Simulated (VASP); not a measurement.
# Te2Mo: the band gap, functional by functional

How does the band gap of Te2Mo depend on the functional? The starting structure is a measured crystal structure from the Crystallography Open Database. Cell and atoms stay as given. Meshes and data sets differ where the inputs say so.

Program: VASP 6.6.1. Level of theory: Kohn-Sham DFT with plane waves and PAW; LDA, PBE, r2SCAN, TB-mBJ, LDA+U (Mo d 4.38 eV), r2SCAN+U (Mo d 2.2 eV) and HSE06. Results are calculated unless marked as measured.

The database entry behind the starting cell has ideal inner coordinates that were not refined, so it need not match the best structure at ambient conditions.

### Step 1. The starting structure

The structure is hexagonal, space group P6_3/mmc (No. 194). The conventional cell has a = 3.519 Å, b = 3.519 Å, c = 13.964 Å, α = 90.00°, β = 90.00°, γ = 120.00°. Nearest to Te lie 3 Mo at 2.68 Å. Nearest to Mo lie 6 Te at 2.68 Å. Farther neighbours and most contacts between anions are not listed.

Structure file:

```xyz
6
Lattice="3.5190 0.0000 0.0000 -1.7595 3.0475 0.0000 0.0000 0.0000 13.9640" Properties=species:S:1:pos:R:3 pbc="T T T"
Te    1.7595    1.0158    5.2365
Te    0.0000    2.0317   12.2185
Te    1.7595    1.0158    1.7455
Te    0.0000    2.0317    8.7275
Mo    1.7595    1.0158   10.4730
Mo    0.0000    2.0317    3.4910
```

### Step 2. Bands with LDA

LDA, the lowest rung, knows the local density alone.

Contents of INCAR:

```
SYSTEM = Te2Mo
PREC = Accurate
ENCUT = 350
EDIFF = 1E-06
NELM = 100
ISMEAR = 0
SIGMA = 0.03
LREAL = .FALSE.
ALGO = Normal
GGA = CA
NBANDS = 45
ISPIN = 2
MAGMOM = 0 0 0 0 1 -1
LMAXMIX = 4
LORBIT = 11
LWAVE = .FALSE.
LCHARG = .FALSE.
KPAR = 4
```

Contents of POSCAR:

```
Te2Mo
1.0
    3.5190000000      0.0000000000      0.0000000000
   -1.7595000000      3.0475433959      0.0000000000
    0.0000000000      0.0000000000     13.9640000000
Te Mo
4 2
Direct
    0.6666666667      0.3333333333      0.3750000000
    0.3333333333      0.6666666667      0.8750000000
    0.6666666667      0.3333333333      0.1250000000
    0.3333333333      0.6666666667      0.6250000000
    0.6666666667      0.3333333333      0.7500000000
    0.3333333333      0.6666666667      0.2500000000
```

Contents of KPOINTS:

```
Automatic mesh
0
Gamma
8 8 2
0 0 0
```

Contents of KPOINTS_OPT:

```
Line mode
8
Line-mode
Reciprocal
  0.00000000   0.00000000   0.00000000 GAMMA
  0.50000000   0.00000000   0.00000000 M

  0.50000000   0.00000000   0.00000000 M
  0.33333333   0.33333333   0.00000000 K

  0.33333333   0.33333333   0.00000000 K
  0.00000000   0.00000000   0.00000000 GAMMA

  0.00000000   0.00000000   0.00000000 GAMMA
  0.00000000   0.00000000   0.50000000 A

  0.00000000   0.00000000   0.50000000 A
  0.50000000   0.00000000   0.50000000 L

  0.50000000   0.00000000   0.50000000 L
  0.33333333   0.33333333   0.50000000 H

  0.33333333   0.33333333   0.50000000 H
  0.00000000   0.00000000   0.50000000 A

  0.50000000   0.00000000   0.50000000 L
  0.50000000   0.00000000   0.00000000 M

  0.33333333   0.33333333   0.00000000 K
  0.33333333   0.33333333   0.50000000 H
```

The projector-augmented-wave data sets are Te and Mo_sv (LDA family, release 64).

The run is started by

```bash
mpirun -np 4 vasp_std
```

Log:

```text
[banner, memory and clock lines left out]
running    4 mpi-ranks, on    1 nodes
 distrk:  each k-point on    1 cores,    4 groups
 distr:  one band on    1 cores,    1 groups

 POSCAR found type information on POSCAR TeMo
 POSCAR found :  2 types and       6 ions
 LDA part: xc-table for (Slater(with rela. corr.)+CA(PZ))
 , standard interpolation
 POSCAR, INCAR and KPOINTS ok, starting setup
 FFT: planning ... GRIDC
 FFT: planning ... GRID_SOFT
 FFT: planning ... GRID
 WAVECAR not read
 entering main loop
       N       E                     dE             d eps       ncg     rms          rms(c)
DAV:   1     0.303126182070E+03    0.30313E+03   -0.21496E+04  4184   0.757E+02
DAV:   2    -0.270101098714E+02   -0.33014E+03   -0.31518E+03  4266   0.235E+02
DAV:   3    -0.420125098485E+02   -0.15002E+02   -0.14797E+02  4257   0.450E+01
DAV:   4    -0.422683010420E+02   -0.25579E+00   -0.25565E+00  4171   0.596E+00
DAV:   5    -0.422758869544E+02   -0.75859E-02   -0.75858E-02  4280   0.964E-01    0.246E+01
DAV:   6    -0.414934410546E+02    0.78245E+00   -0.39771E+00  3920   0.106E+01    0.988E+00
DAV:   7    -0.414306642474E+02    0.62777E-01   -0.21240E+00  3736   0.785E+00    0.705E+00
DAV:   8    -0.411586692938E+02    0.27199E+00   -0.52805E-01  3896   0.412E+00    0.204E+00
DAV:   9    -0.411718418251E+02   -0.13173E-01   -0.57571E-02  4200   0.838E-01    0.808E-01
DAV:  10    -0.411764348542E+02   -0.45930E-02   -0.24269E-03  4142   0.219E-01    0.520E-01
DAV:  11    -0.411789619437E+02   -0.25271E-02   -0.35606E-03  4288   0.316E-01    0.155E-01
DAV:  12    -0.411792823741E+02   -0.32043E-03   -0.27104E-04  4280   0.661E-02    0.980E-02
DAV:  13    -0.411793134861E+02   -0.31112E-04   -0.34819E-05  4043   0.265E-02    0.546E-02
DAV:  14    -0.411793741852E+02   -0.60699E-04   -0.19308E-05  4400   0.205E-02    0.326E-02
DAV:  15    -0.411793773008E+02   -0.31156E-05   -0.13586E-05  4290   0.188E-02    0.839E-03
DAV:  16    -0.411793775812E+02   -0.28039E-06   -0.13603E-06  2364   0.450E-03
   1 F= -.41179378E+02 E0= -.41179378E+02  d E =-.218838E-45  mag=    -0.0000
 Start KPOINTS_OPT (optional k-point list driver)
k-point batch [1-20\72]
       N       E                     dE             ncg
DAV:   1    -0.124860968010E+04   -0.24313E+05     4216
DAV:   2    -0.790104371783E+04   -0.66524E+04     4250
DAV:   3    -0.819869410731E+04   -0.29765E+03     4165
DAV:   4    -0.820366135880E+04   -0.49673E+01     4172
DAV:   5    -0.820380882612E+04   -0.14747E+00     4179
DAV:   6    -0.820381449386E+04   -0.56677E-02     4250
DAV:   7    -0.820381477272E+04   -0.27886E-03     4215
DAV:   8    -0.820381478737E+04   -0.14651E-04     3373
DAV:   9    -0.820381478819E+04   -0.82152E-06     2615
[...]
k-point batch [61-72\72]
       N       E                     dE             ncg
DAV:   1     0.603942178555E+04   -0.19769E+05     2560
DAV:   2     0.222171124128E+04   -0.38177E+04     2523
DAV:   3     0.204527174012E+04   -0.17644E+03     2487
DAV:   4     0.204241813526E+04   -0.28536E+01     2457
DAV:   5     0.204234095043E+04   -0.77185E-01     2460
DAV:   6     0.204233776946E+04   -0.31810E-02     2489
DAV:   7     0.204233761960E+04   -0.14986E-03     2474
DAV:   8     0.204233761229E+04   -0.73102E-05     1842
DAV:   9     0.204233761193E+04   -0.36541E-06     1441
```

Elapsed: 2.5 min, on 4 MPI ranks of AMD EPYC 7R43, shared host; peak memory 1.2 GiB.

Lines that name or quote the potential files are left out of all logs, and their timing lines are given in words.

OUTCAR, selected parts (step 2):

```text
ion  position               nearest neighbor table
   1  0.667  0.333  0.375-   6 2.68   6 2.68   6 2.68   3 3.49
   2  0.333  0.667  0.875-   5 2.68   5 2.68   5 2.68   4 3.49
   3  0.667  0.333  0.125-   6 2.68   6 2.68   6 2.68   1 3.49
   4  0.333  0.667  0.625-   5 2.68   5 2.68   5 2.68   2 3.49
   5  0.667  0.333  0.750-   2 2.68   4 2.68   2 2.68   4 2.68   2 2.68   4 2.68
   6  0.333  0.667  0.250-   1 2.68   3 2.68   1 2.68   3 2.68   1 2.68   3 2.68

  LATTYP: Found a hexagonal cell.
 ALAT       =     3.5190000000
 C/A-ratio  =     3.9681727764

 Subroutine GETGRP returns: Found 24 space group operations
 (whereof 12 operations were pure point group operations)

The static configuration has the point symmetry D_3d.
 The point group associated with its full space group is D_6h.

 Found     20 irreducible k-points:

   k-points           NKPTS =     20   k-points in BZ     NKDIM =     20   number of bands    NBANDS=     45

   dimension x,y,z NGX =    24 NGY =   24 NGZ =   90
   dimension x,y,z NGXF=    48 NGYF=   48 NGZF=  180

   ENCUT  =  350.0 eV  25.72 Ry    5.07 a.u.   5.37  5.37 21.30*2*pi/ulx,y,z

   NELECT =      52.0000    total number of electrons

 k-points in reciprocal lattice and weights: Automatic mesh
   0.00000000  0.00000000  0.00000000       0.008
   0.12500000  0.00000000  0.00000000       0.047
   0.25000000  0.00000000  0.00000000       0.047
   0.37500000  0.00000000  0.00000000       0.047
   0.50000000  0.00000000  0.00000000       0.023
   0.12500000  0.12500000  0.00000000       0.047
   0.25000000  0.12500000  0.00000000       0.094
   0.37500000  0.12500000  0.00000000       0.094
   0.25000000  0.25000000  0.00000000       0.047
[...]
0.25000000  0.25000000  0.50000000       0.047
   0.37500000  0.25000000  0.50000000       0.047

 average (electrostatic) potential at core
       1 -86.9723       2 -86.9723       3 -86.9723       4 -86.9723       5 -73.5103
       6 -73.5103

 E-fermi :   8.3896

 spin component 1
 k-point     1 :       0.0000    0.0000    0.0000
  band No.  band energies     occupation
    ...
     22       6.8101      1.00000
     23       6.8101      1.00000
     24       7.0299      1.00000
     25       7.7381      1.00000
     26       8.0953      1.00000
     27      10.9502      0.00000
     28      10.9502      0.00000
     29      11.0496      0.00000
     30      11.0496      0.00000
     31      11.2599      0.00000
    ...

 k-point     2 :       0.1250    0.0000    0.0000
  band No.  band energies     occupation
    ...
     22       6.5382      1.00000
     23       6.8174      1.00000
     24       7.0611      1.00000
     25       7.8375      1.00000
     26       7.9636      1.00000
     27      10.3525      0.00000
     28      10.3583      0.00000
     29      10.3922      0.00000
     30      10.5174      0.00000
     31      10.7730      0.00000
    ...

 k-point     3 :       0.2500    0.0000    0.0000
  band No.  band energies     occupation
    ...
     22       6.5583      1.00000
     23       6.6177      1.00000
     24       6.9195      1.00000
     25       7.0998      1.00000
     26       7.3029      1.00000
     27       9.2547      0.00000
     28       9.8759      0.00000
     29       9.9439      0.00000
     30       9.9975      0.00000
     31      10.2047      0.00000
    ...

 k-point     4 :       0.3750    0.0000    0.0000
  band No.  band energies     occupation
    ...
     22       6.6353      1.00000
     23       6.6802      1.00000
     24       6.9151      1.00000
     25       7.0814      1.00000
     26       7.2249      1.00000
     27       9.2337      0.00000
     28       9.3617      0.00000
     29       9.5151      0.00000
     30       9.7514      0.00000
     31      10.4490      0.00000
    ...

 k-point     5 :       0.5000    0.0000    0.0000
  band No.  band energies     occupation
    ...
     22       6.3230      1.00000
     23       6.9788      1.00000
     24       7.0372      1.00000
     25       7.3099      1.00000
     26       7.5320      1.00000
     27       9.1795      0.00000
     28       9.2347      0.00000
     29       9.4556      0.00000
     30       9.7106      0.00000
     31      10.7431      0.00000
    ...

 k-point     6 :       0.1250    0.1250    0.0000
  band No.  band energies     occupation
    ...
     22       6.3377      1.00000
     23       6.9619      1.00000
     24       7.0414      1.00000
     25       7.3513      1.00000
     26       7.7455      1.00000
     27       9.3988      0.00000
     28       9.7715      0.00000
     29      10.0054      0.00000
     30      10.0206      0.00000
     31      10.2611      0.00000
    ...

  Total       -0.8037563     -0.8037563      2.9342591     -0.0000000      0.0000000      0.0000000
  in kB       -8.5991589     -8.5991589     31.3927992     -0.0000000      0.0000000      0.0000000
  external PRESSURE =       4.7314938 kB  Pullay stress =       0.0000000 kB

  energy-cutoff  :      350.00
  volume of cell :      149.75
      direct lattice vectors                 reciprocal lattice vectors
     3.519000000  0.000000000  0.000000000     0.284171640  0.164066573  0.000000000
    -1.759500000  3.047543396  0.000000000     0.000000000  0.328133145  0.000000000
     0.000000000  0.000000000 13.964000000     0.000000000  0.000000000  0.071612718

 POSITION                                       TOTAL-FORCE (eV/Angst)
 -----------------------------------------------------------------------------------
      1.75950      1.01585      5.23650        -0.000000      0.000000      0.606516
     -0.00000      2.03170     12.21850        -0.000000     -0.000000      0.606516
      1.75950      1.01585      1.74550        -0.000000      0.000000     -0.606516
     -0.00000      2.03170      8.72750        -0.000000     -0.000000     -0.606516
      1.75950      1.01585     10.47300        -0.000000      0.000000     -0.000000
     -0.00000      2.03170      3.49100         0.000000     -0.000000     -0.000000
 -----------------------------------------------------------------------------------
    total drift:                               -0.000000      0.000000     -0.000000

  FREE ENERGIE OF THE ION-ELECTRON SYSTEM (eV)
  ---------------------------------------------------
  free  energy   TOTEN  =       -41.1793775812 eV

  energy  without entropy=      -41.1793775812  energy(sigma->0) =      -41.17937758

 total charge
# of ion       s       p       d       tot
------------------------------------------
    1        1.390   2.004   0.072   3.466
    2        1.390   2.004   0.072   3.466
    3        1.390   2.004   0.072   3.466
    4        1.390   2.004   0.072   3.466
    5        2.270   6.160   4.063  12.492
    6        2.270   6.160   4.063  12.492
--------------------------------------------------
tot         10.100  20.335   8.414  38.850

 magnetization (x)
# of ion       s       p       d       tot
------------------------------------------
    1        0.000   0.000  -0.000   0.000
    2       -0.000  -0.000   0.000  -0.000
    3        0.000   0.000  -0.000   0.000
    4       -0.000  -0.000   0.000  -0.000
    5        0.000   0.000  -0.000  -0.000
    6       -0.000  -0.000   0.000   0.000
--------------------------------------------------
tot          0.000   0.000   0.000   0.000

[... 1 further part left out ...]
```

The moments of the start collapse, so the state is non-magnetic; other starts or orders were not tried. Spin-orbit coupling is off here; with elements this heavy it can split and shift levels by tenths of an eV.

LDA gives a least gap of 0.704 eV, and a least direct gap of 0.980 eV.

### Step 3. Bands with PBE

PBE, the usual starting point, adds the gradient of the density.

INCAR, as its differences from that of step 2:

```diff
@@ -9,3 +9,3 @@
 ALGO = Normal
-GGA = CA
+GGA = PE
 NBANDS = 45
```

POSCAR is that of step 2.

KPOINTS is that of step 2.

KPOINTS_OPT is that of step 2.

PAW data sets: Te and Mo_sv (PBE family, release 64).

The run is started by

```bash
mpirun -np 4 vasp_std
```

Log:

```text
[banner, memory and clock lines left out]
running    4 mpi-ranks, on    1 nodes
[...]
LDA part: xc-table for (Slater+PW92), standard interpolation
 POSCAR, INCAR and KPOINTS ok, starting setup
[...]
entering main loop
       N       E                     dE             d eps       ncg     rms          rms(c)
DAV:   1     0.290717764063E+03    0.29072E+03   -0.21744E+04  4224   0.757E+02
DAV:   2    -0.227673321097E+02   -0.31349E+03   -0.29923E+03  4342   0.227E+02
DAV:   3    -0.365174259673E+02   -0.13750E+02   -0.13559E+02  4275   0.430E+01
DAV:   4    -0.367445009398E+02   -0.22707E+00   -0.22694E+00  4200   0.561E+00
[...]
DAV:  14    -0.358279324544E+02   -0.85684E-04   -0.46471E-05  4255   0.279E-02    0.358E-02
DAV:  15    -0.358279455395E+02   -0.13085E-04   -0.32492E-05  4321   0.257E-02    0.800E-03
DAV:  16    -0.358279460963E+02   -0.55672E-06   -0.17967E-06  3254   0.500E-03
   1 F= -.35827946E+02 E0= -.35827946E+02  d E =-.661249E-49  mag=    -0.0000
 Start KPOINTS_OPT (optional k-point list driver)
k-point batch [1-20\72]
       N       E                     dE             ncg
DAV:   1    -0.150312269550E+04   -0.24567E+05     4256
DAV:   2    -0.783698251264E+04   -0.63339E+04     4331
DAV:   3    -0.811294078299E+04   -0.27596E+03     4207
DAV:   4    -0.811743241585E+04   -0.44916E+01     4123
DAV:   5    -0.811756300472E+04   -0.13059E+00     4205
DAV:   6    -0.811756811230E+04   -0.51076E-02     4204
DAV:   7    -0.811756836762E+04   -0.25532E-03     4213
DAV:   8    -0.811756838102E+04   -0.13395E-04     3414
DAV:   9    -0.811756838174E+04   -0.71918E-06     2605
[...]
k-point batch [61-72\72]
       N       E                     dE             ncg
DAV:   1     0.593734591718E+04   -0.19871E+05     2560
DAV:   2     0.226129946798E+04   -0.36760E+04     2581
DAV:   3     0.209615100621E+04   -0.16515E+03     2492
DAV:   4     0.209355857031E+04   -0.25924E+01     2441
DAV:   5     0.209348911385E+04   -0.69456E-01     2464
DAV:   6     0.209348627252E+04   -0.28413E-02     2489
DAV:   7     0.209348613923E+04   -0.13329E-03     2480
DAV:   8     0.209348613274E+04   -0.64919E-05     1924
DAV:   9     0.209348613242E+04   -0.31926E-06     1423
```

Wall time 2.4 min (4 MPI ranks); peak memory 1.4 GiB.

Parts of OUTCAR (step 3):

```text
  Total        4.4586093      4.4586093      8.5794245      0.0000000      0.0000000      0.0000000
  in kB       47.7013852     47.7013852     91.7888086      0.0000000      0.0000000      0.0000000
  external PRESSURE =      62.3971930 kB  Pullay stress =       0.0000000 kB

 POSITION                                       TOTAL-FORCE (eV/Angst)
 -----------------------------------------------------------------------------------
      1.75950      1.01585      5.23650        -0.000000     -0.000000      1.084052
     -0.00000      2.03170     12.21850        -0.000000      0.000000      1.084052
      1.75950      1.01585      1.74550        -0.000000     -0.000000     -1.084052
     -0.00000      2.03170      8.72750        -0.000000     -0.000000     -1.084052
      1.75950      1.01585     10.47300         0.000000     -0.000000      0.000000
     -0.00000      2.03170      3.49100        -0.000000      0.000000      0.000000
 -----------------------------------------------------------------------------------
    total drift:                               -0.000000      0.000000     -0.000000

  FREE ENERGIE OF THE ION-ELECTRON SYSTEM (eV)
  ---------------------------------------------------
  free  energy   TOTEN  =       -35.8279460963 eV

  energy  without entropy=      -35.8279460963  energy(sigma->0) =      -35.82794610

 magnetization (x)
# of ion       s       p       d       tot
------------------------------------------
    1        0.000   0.000  -0.000   0.000
    2       -0.000  -0.000   0.000  -0.000
    3        0.000   0.000  -0.000   0.000
    4       -0.000  -0.000   0.000  -0.000
    5        0.000  -0.000  -0.000  -0.000
    6       -0.000   0.000   0.000   0.000
--------------------------------------------------
tot          0.000   0.000   0.000   0.000

[... 2 parts as in an earlier step ...]

[... 1 further part left out ...]
[key lines of the parts left out:]
E-fermi :   8.5411
```

PBE gives a least gap of 0.739 eV, and a least direct gap of 0.986 eV. The least gap is +0.035 eV from that of LDA.

(Part 1 of 3 ends here.)

[Lines on the potential files, build, host, timing and source positions are cut from VASP's logs without a mark.]

[Logs are printed without paths, hosts, clocks, repeated set-up lines and the standing remarks that a program may print on its own settings, such as how far it seeks lower states.]

[Hosts, paths, dates, database ids (printed as entryN), source tags and the programs' standing remarks are cut or masked in the printed files.]
